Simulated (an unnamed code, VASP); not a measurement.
# Cross-check of BaNaBiWO6 between VASP and the unnamed code, part 2 of 2

Wanted: the spread between two codes on one cell, functional and k mesh. The cell is taken from a series of runs on this material, whose earlier steps may have relaxed, scaled, displaced or heated it; both programs get it as it stands.

VASP 6.6.1 and the unnamed code.

So far: Starting point; VASP: G0W0 gap, PBE, DFT+U.

### Step 3. The unnamed code: G0W0 gap, PBE, DFT+U

Level of this step: the unnamed code beside VASP: G0W0 on Kohn-Sham DFT, plane waves, PBE, DFT+U (unnamed code).

The unnamed code runs on its PAW soft_1 files.

The same cell, functional and mesh now go to the unnamed code, which takes its cutoff from its data sets.

File input.yaml:

```yaml
crystal:
  lattice:
    - [0.0, 4.28260784, 4.28260784]
    - [4.28260784, 0.0, 4.28260784]
    - [4.28260784, 4.28260784, 0.0]
  atoms:
    - { symbol: Na, position: [0.75, 0.75, 0.75] }
    - { symbol: Ba, position: [0.25, 0.25, 0.25] }
    - { symbol: Bi, position: [0.0, 0.0, 0.0] }
    - { symbol: W, position: [0.5, 0.5, 0.5] }
    - { symbol: O, position: [0.7261785325, 0.2738214675, 0.2738214675] }
    - { symbol: O, position: [0.2738214675, 0.7261785325, 0.7261785325] }
    - { symbol: O, position: [0.7261785325, 0.7261785325, 0.2738214675] }
    - { symbol: O, position: [0.2738214675, 0.2738214675, 0.7261785325] }
    - { symbol: O, position: [0.2738214675, 0.7261785325, 0.2738214675] }
    - { symbol: O, position: [0.7261785325, 0.2738214675, 0.7261785325] }
kpoints:
  mp_grid: { grid: [2, 2, 2] }
hamiltonian:
  xc: pbe
  hubbard:
    projectors: ortho-atomic
    sites: [{ species: W, l: d, u_eff: 2.0 }]
  pseudopotentials: { kind: paw, paw: { folder: soft_1 } }
scf:
  occupations: { method: fixed }
gw:
  n_empty_bands: 655
  ecut_chi: 150.0
  qp_bands: [v3, c3]
  qp_kpoints: band_edges
  screening: { model: contour_deformation }
```

Launch:

```bash
> dft run input.yaml --threads 2 --pin off --max-ram 92160MiB --backend cuda --events-out ev --progress --plain --runs-dir out --devices 1 --max-vram 13GiB
```

Numbers of over 12 decimals in the logs are rounded to 6 here.

The program printed:

```text
GPUs: using 1 of 1 available (devices: 1).
Engine: dft, x86_64-unknown-linux-gnu
Pseudopotentials: kind: paw
Pseudopotential: Na, paw, valence charge 9, recommended cutoff 420 eV (normal), soft_1/Na.paw
Pseudopotential: Ba, paw, valence charge 10, recommended cutoff 420 eV (normal), soft_1/Ba.paw
Pseudopotential: Bi, paw, valence charge 15, recommended cutoff 420 eV (normal), soft_1/Bi.paw
Pseudopotential: W, paw, valence charge 14, recommended cutoff 420 eV (normal), soft_1/W.paw
Pseudopotential: O, paw, valence charge 6, recommended cutoff 420 eV (normal), soft_1/O.paw
Functional definition: PBE
  parameter kappa = 0.804
  parameter beta = 0.066725
  exchange = pbe_x(kappa = kappa, mu = beta*pi^2/3)
  correlation = pbe_c(beta = beta)
device memory: the entry about to start is reckoned to put 2.5 GiB on a device that reports 51.4 GiB free (of which the cap on the GPU budget leaves the run 13.0 GiB)
GPU FFT provider: cuFFT
GPU libraries: cuBLAS 13.8.2, cuFFT 12.4.0, cuSOLVER 12.3.4
Crystal: 10 atoms, lattice volume = 157.092 Å³
Basis set: ecut = 420 eV, 3119 PW (Γ)
Bands: 52, of which v1, the nominal top of the filled ones, is band 42 counted from 1 (41 counted from 0)
Symmetry: 24 space group operations
Space group: F-43m (ITA 216), of the structure as read, at distance tolerance 5.4e-5 Å
k-points: 3 of 8
Non-local potential: Na, projectors of the file, l = 0: 3, l = 1: 2, l = 2: 1
Non-local potential: Ba, projectors of the file, l = 0: 3, l = 1: 2, l = 2: 2, l = 3: 2
Non-local potential: Bi, projectors of the file, l = 0: 2, l = 1: 2, l = 2: 2, l = 3: 1
Non-local potential: W, projectors of the file, l = 0: 3, l = 1: 2, l = 2: 2, l = 3: 1
Non-local potential: O, projectors of the file, l = 0: 2, l = 1: 2, l = 2: 1
PAW form: soft (Blöchl's): semilocal exchange-correlation on the pseudo side does not see the compensation charge
PAW one-centre angular grid: Na, 110 points (default); XC on 64 Gauss nodes
PAW one-centre angular grid: Ba, 194 points (default); XC on 64 Gauss nodes
PAW one-centre angular grid: Bi, 590 points (default); XC on 64 Gauss nodes
PAW one-centre angular grid: W, 590 points (default); XC on 64 Gauss nodes
PAW one-centre angular grid: O, 110 points (default); XC on 64 Gauss nodes
Initial density: superposition of atomic densities (chi_scale 0.1, normalization cell, long waves of neutral atoms under a Hubbard term (reshape's long-wave potential 0.01 eV rms, cloud 2.81 Å wide))
Initial wavefunctions: pseudopotential atomic-orbital guess
GPU buffer pool allocated for 91125 grid points (all kernels)
GPU transforms: local potential and band sums: pruned to the plane-wave sphere, on 45×45×45
Functional: x = pbe(κ = 0.804, μ = 0.219515), c = pbe(β = 0.066725)
SCF iter   1: F=—  HF=-33633.261014 eV  |F-HF|=—  |Δ(HF+E_count)|=         —  Δρ=7.54e-2  dr2=1.60e1  ethr=3.10e-3  ⟨swp⟩=5.7  Hψ=520  notcnv=0  defer=18
preconditioner: auto → Resta (q_TF=auto, 2.458 Å⁻¹)  ε∞=3.8  [insulator: Δε(μ)=2.829 eV  Ē_g=14.267 eV  n_scr=50 (ndim 8)  ℏωp=24.1 eV  f_vac=0.000  ε∞_Penn≈3.8]
SCF iter   2: F=—  HF=-33629.312225 eV  |F-HF|=—  |Δ(HF+E_count)|=    3.95e0  Δρ=3.35e-2  dr2=1.74e0  ethr=3.10e-3  ⟨swp⟩=3.3  Hψ=386  notcnv=0  defer=17
SCF iter   3: F=—  HF=-33628.950201 eV  |F-HF|=—  |Δ(HF+E_count)|=   3.62e-1  Δρ=1.41e-2  dr2=4.29e-1  ethr=2.07e-3  ⟨swp⟩=2.7  Hψ=247  notcnv=0  defer=21
SCF iter   4: F=—  HF=-33628.886456 eV  |F-HF|=—  |Δ(HF+E_count)|=   6.37e-2  Δρ=6.33e-3  dr2=7.27e-2  ethr=5.11e-4  ⟨swp⟩=2.0  Hψ=237  notcnv=0  defer=21
SCF iter   5: F=—  HF=-33628.883310 eV  |F-HF|=—  |Δ(HF+E_count)|=   3.15e-3  Δρ=1.67e-3  dr2=5.79e-3  ethr=8.66e-5  ⟨swp⟩=2.7  Hψ=254  notcnv=0  defer=21
SCF iter   6: F=—  HF=-33628.885458 eV  |F-HF|=—  |Δ(HF+E_count)|=   2.15e-3  Δρ=9.37e-4  dr2=3.06e-3  ethr=6.89e-6  ⟨swp⟩=3.0  Hψ=297  notcnv=0  defer=22
SCF iter   7: F=—  HF=-33628.884982 eV  |F-HF|=—  |Δ(HF+E_count)|=   4.76e-4  Δρ=3.48e-4  dr2=3.81e-4  ethr=3.64e-6  ⟨swp⟩=2.0  Hψ=212  notcnv=0  defer=20
SCF iter   8: F=—  HF=-33628.884914 eV  |F-HF|=—  |Δ(HF+E_count)|=   6.79e-5  Δρ=8.38e-5  dr2=1.45e-5  ethr=4.53e-7  ⟨swp⟩=2.0  Hψ=247  notcnv=0  defer=18
SCF iter   9: F=—  HF=-33628.884911 eV  |F-HF|=—  |Δ(HF+E_count)|=   3.26e-6  Δρ=2.42e-5  dr2=2.21e-6  ethr=1.72e-8  ⟨swp⟩=2.0  Hψ=238  notcnv=0  defer=11
SCF iter  10: F=-33628.884910 eV  HF=-33628.884910 eV  |F-HF|=2.51e-8  |Δ(HF+E_count)|=   4.62e-7  Δρ=4.58e-6  dr2=5.52e-8  ethr=1.19e-10  ⟨swp⟩=10.0  Hψ=752  notcnv=0
SCF 1 converged in 10 iterations: F = -33628.884910 eV  dr2 = 5.52e-8
  greatest PAW one-centre occupation: 1.000 electrons in one spin orbital (limit 2), on the W atom at site 3 (counted from 0), in its partial waves of l = 0
device memory: the entry about to start is reckoned to put 3.1 GiB on a device that reports 55.7 GiB free (of which the cap on the GPU budget leaves the run 13.0 GiB)
NSCF: frozen V_eff on 3 k-points
the band table was solved once the SCF had ended and its energy, with any forces and stress, was formed, with the checks that follow a solve (471 applications of the Hamiltonian). They found nothing against the state; the energy, forces and stress were not computed again (output.eigenvalues in the input reference)
device memory: the entry about to start is reckoned to put 3.9 GiB on a device that reports 55.7 GiB free (of which the cap on the GPU budget leaves the run 13.0 GiB)
NSCF: frozen V_eff on 3 k-points
G₀W₀ screening: q 1/3
[... further progress lines ...]
device memory: the entry about to start is reckoned to put 1.1 GiB on a device that reports 55.6 GiB free (of which the cap on the GPU budget leaves the run 13.0 GiB)
NSCF: frozen V_eff on 1 k-points
device memory: the entry about to start is reckoned to put 1.1 GiB on a device that reports 55.6 GiB free (of which the cap on the GPU budget leaves the run 13.0 GiB)
NSCF: frozen V_eff on 1 k-points
SCF converged after 10 iterations
Free energy (F): -33628.884910 eV
Harris-Foulkes:  -33628.884910 eV  (|F-HF|=2.51e-8)
Internal energy: -33628.884910 eV  (E = F + TS)
E sigma→0 (E₀):  -33628.884910 eV
Fermi energy:    8.378665 eV
--- Per-component energies (eV) ---
  E_band       = -607.156935
  E_kinetic    = 1945.001232
  E_local      = -6399.362317  (includes V_loc(G=0)·N_el)
  E_nonlocal   = 1069.192887
  E_hartree    = 2355.224324
  E_xc         = -1085.201000
  E_vxc        = -1086.816685  (∫ρ·V_xc dr)
  E_hubbard    = 2.334303  (on-site DFT+U / exact-exchange correction)
  E_vhub       = 0.939649  (the Hubbard potential's part of the band-sum identity)
  E_paw        = -25698.642071  (= ΣΔE_a)
  E_vpaw       = -846.577857  (= ΣTr[D̂ρ^β])
  E_aug_tail   = 0.004902  (compensation charges beyond the density's cutoff)
  E_ewald      = -5817.437170
  E_smearing   = -0.000000  (= −TS)
  E_closure    = 0.000000  (closes the sum)
  Σ components = -33628.884910   (vs F -33628.884910, Δ=0.00e0)
--- Band table (eV) ---
  k-point 0: bands = [... 38 lower, 6.7166, 7.5734, 7.5734, 7.5734, 10.8712, 10.8712, 10.8712, 12.2137, ... 6 higher]
  k-point 1: bands = [... 38 lower, 7.0650, 7.0650, 7.3244, 8.3787, 10.4124, 10.9314, 10.9314, 12.3703, ... 6 higher]
  k-point 2: bands = [... 38 lower, 6.5321, 6.9179, 6.9179, 7.5526, 10.6487, 11.5844, 11.5844, 13.1337, ... 6 higher]
Occupation matrices written to <dir>
--- G₀W₀: contour deformation, 7 samples at zero and on the imaginary axis and 1 off it, 8 q-points, 655 empty bands' worth ---
  eigenvalues of the whole cell's RPA ε∞ on this k-mesh (on a slab, of 1 + 4πα/V) = 7.1958, 7.1958, 7.1958; static W/v taken at q = 0 is 0.138970
  bands read: the sum over 697 bands ends inside a degenerate multiplet in 1 slot, whose members it reads at an even weight; the widest, k=0: bands 697 to 698 (counted from 1) at 1/2 each
  gw.qp_kpoints: band_edges: 3 of 3 stored k-points solved, in 1 pass; an edge of the gap read off the rows below is read off those points alone
    ik  band        ε_KS         Σx   Σc(E_QP)       V_xc       Z   E_QP_lin       E_QP  E_QP is
     0    40      7.5734   -25.8145     4.8406   -20.5655  0.7021     7.1611     7.1650  root
     0    41      7.5734   -25.8145     4.8406   -20.5655  0.7021     7.1611     7.1650  root
     0    42      7.5734   -25.8145     4.8406   -20.5655  0.7021     7.1611     7.1650  root
     0    43     10.8712   -14.6519    -4.5730   -19.6918  0.7518    11.3421    11.3381  root
     0    44     10.8712   -14.6519    -4.5730   -19.6918  0.7518    11.3421    11.3381  root
     0    45     10.8712   -14.6519    -4.5730   -19.6918  0.7518    11.3421    11.3381  root
     1    40      7.0650   -25.0016     4.7592   -19.7818  0.7013     6.5989     6.6045  root
     1    41      7.3244   -25.4435     4.9069   -20.0928  0.6994     6.8756     6.8806  root
     1    42      8.3787   -25.6886     3.1019   -22.2691  0.7408     8.0592     8.0610  root
     1    43     10.4124   -13.0521    -4.3614   -17.8126  0.7679    10.8141    10.8114  root
     1    44     10.9314   -14.3686    -4.4103   -19.2580  0.7557    11.4145    11.4104  root
     1    45     10.9314   -14.3686    -4.4103   -19.2580  0.7557    11.4145    11.4104  root
     2    40      6.9179   -24.8559     4.9122   -19.4407  0.6977     6.4080     6.4149  root
     2    41      6.9179   -24.8559     4.9122   -19.4407  0.6977     6.4080     6.4149  root
     2    42      7.5526   -25.7425     4.8317   -20.4971  0.7022     7.1349     7.1390  root
     2    43     10.6487   -13.7006    -4.7413   -18.8655  0.7595    11.0755    11.0723  root
     2    44     11.5844   -16.6356    -4.7303   -21.9672  0.7314    12.1935    12.1857  root
     2    45     11.5844   -16.6356    -4.7303   -21.9672  0.7314    12.1935    12.1857  root
```

Wall time 19 s (1 × NVIDIA H100 80GB HBM3 (shared by up to 6 runs) with 2 threads of AMD EPYC 7R13 (Zen 3), shared host); peak memory 1.5 GiB.

### Step 4. Comparison

Known differences besides the potentials themselves: U acts on the PAW sphere in VASP and on atomic orbitals in the unnamed code, so only states and trends compare; fixed occupations in the unnamed code, narrow Gaussian smearing in VASP; the data sets hold 84 valence electrons in the unnamed code (on its PAW soft_1 files) and 86 in VASP; the cutoff is 420 eV in the unnamed code and 440 eV in VASP; the unnamed code integrates over frequency by contour deformation, VASP on a grid of NOMEGA points; the unnamed code's G0W0 levels solve the quasiparticle equation, VASP's are linearised. Total energies have different zeros and are not compared.

Compared:

```tsv
quantity	unnamed code	VASP	difference
G0W0 gap on the mesh (eV)	2.75	3.28	-0.53
Kohn-Sham gap under it (eV)	2.03	2.11	-0.07
```

VASP's log warns that its frequency grid doesn't suit quasiparticle energies on this mesh.

### Step 5. Results

```yaml
difference_in_g0w0_gap_on_the_mesh_g0w0_gap_pbe_dft_u: -0.53 eV
```

What this shows: The difference in G0W0 gap on the mesh is -0.53 eV (G0W0 gap, PBE, DFT+U). The data sets hold unlike numbers of valence electrons (84 in the unnamed code and 86 in VASP), so part of the differences comes from the potentials. Part of the difference in the G0W0 gap can come from VASP's linearised levels. How closely two codes agree says nothing of how well the functional describes the real material.

### A fault in the set-up: too few frequencies

The main run discussed here is shown in an earlier part, not in this one.

The log of VASP's G0W0 run flags a fault:

```text
 -----------------------------------------------------------------------------
|                                                                             |
|           W    W    AA    RRRRR   N    N  II  N    N   GGGG   !!!           |
|           W    W   A  A   R    R  NN   N  II  NN   N  G    G  !!!           |
|           W    W  A    A  R    R  N N  N  II  N N  N  G       !!!           |
|           W WW W  AAAAAA  RRRRR   N  N N  II  N  N N  G  GGG   !            |
|           WW  WW  A    A  R   R   N   NN  II  N   NN  G    G                |
|           W    W  A    A  R    R  N    N  II  N    N   GGGG   !!!           |
|                                                                             |
|     Automatic setting of frequency mesh for GW failed. Frequency mesh       |
|     properly not suitable for determining QP energies. Consider             |
|     increasing number of kpoints.                                           |
|                                                                             |
 -----------------------------------------------------------------------------
```

With NOMEGA = 64 and the range left to VASP, the grid reaches 323 eV, and near 10 eV its points lie 1.57 eV apart. Its first step, 1.63 eV, is too large beside a starting gap of 2.11 eV. The warning suggests more k points, but the grid itself can be refined on the same mesh. A coarse grid also brings a wide broadening, because the default CSHIFT goes as OMEGAMAX/NOMEGA, and that shifts the quasiparticle levels.

The rerun takes more frequencies, sets the end of the grid's dense part (OMEGAMAX), and fixes CSHIFT so that grid and broadening can be tested one at a time. After a fresh ground state and empty bands, the GW step runs with these changes:

```diff
-NBANDS = 698
+NBANDS = 700
-NOMEGA = 64
+NOMEGA = 384
+MAXMEM = 1400
+OMEGAMAX = 30
+CSHIFT = 0.2
```

MAXMEM only caps each rank's memory. NBANDS is rounded up to a multiple of the ranks. Started by `mpirun -np 28 vasp_std`, it gives these band edges in OUTCAR:

```text
 k-point   2 :       0.5000    0.0000    0.0000
  band No.  KS-energies  QP-energies   sigma(KS)   V_xc(KS)     V^pw_x(r,r')   Z            occupation Imag(sigma)
    ...
     43       3.6524       3.4051     -20.1791     -19.8443     -23.2636       0.7386       2.0000       0.0403
     44       5.7604       6.1077     -13.8016     -14.2562      -9.5983       0.7639       0.0000      -0.0503
```

One finer run alone wouldn't show convergence, so it is part of a series:

| run | NOMEGA | OMEGAMAX (eV) | CSHIFT (eV) | spacing near 10 eV (eV) | grid warning | gap (eV) |
| --- | --- | --- | --- | --- | --- | --- |
| first run | 64 | default | default | 1.57 | yes | 3.277 |
| the same again | 64 | default | default | 1.57 | yes | 3.277 |
| test | 192 | 30 | 0.4 | 0.30 | no | 2.721 |
| test | 192 | 30 | 0.2 | 0.30 | no | 2.706 |
| rerun | 384 | 30 | 0.2 | 0.15 | no | 2.703 |

Doubling the grid from 192 to 384 points moves the gap by 4 meV, and the warning is gone. Halving the broadening from 0.4 to 0.2 eV moves it by 15 meV. That leaves about 0.02 eV of doubt from the frequency integration. Differences are taken before rounding. The first run was on 1 × NVIDIA H100 80GB HBM3 (shared with other runs) with 1 MPI rank × 3 threads of AMD EPYC 7R13 (Zen 3), shared host. The new runs used another build of VASP 6.6.1, on 28 MPI ranks of AMD EPYC (Zen 4) in a virtual machine, shared host.

The quasiparticle gap on this mesh is 2.70 eV, not 3.28 eV: the first grid put it 0.57 eV (21 %) too high. The GW correction to the starting gap is +0.59 eV in place of +1.17 eV. Any other number that rests on VASP's first quasiparticle levels is still that of the coarse grid. The reruns keep the bands, response cutoff and k mesh of the first, so they say nothing about convergence in those.

Beside the unnamed code, whose run is unchanged:

| quantity (eV) | unnamed code | VASP, first | VASP, rerun | difference, first | difference, rerun |
| --- | --- | --- | --- | --- | --- |
| G0W0 gap | 2.75 | 3.28 | 2.70 | -0.53 | +0.05 |

The two programs' G0W0 gaps were 0.53 eV apart, and now are 0.05 eV apart. Most of the first difference came from VASP's frequency grid.

[Lines on the potential files, build, host, timing and source positions are cut from VASP's logs without a mark.]

[Logs are printed without paths, hosts, clocks, repeated set-up lines and the standing remarks that a program may print on its own settings, such as how far it seeks lower states.]

[Hosts, paths, dates, database ids (printed as entryN), source tags and the programs' standing remarks are cut or masked in the printed files.]
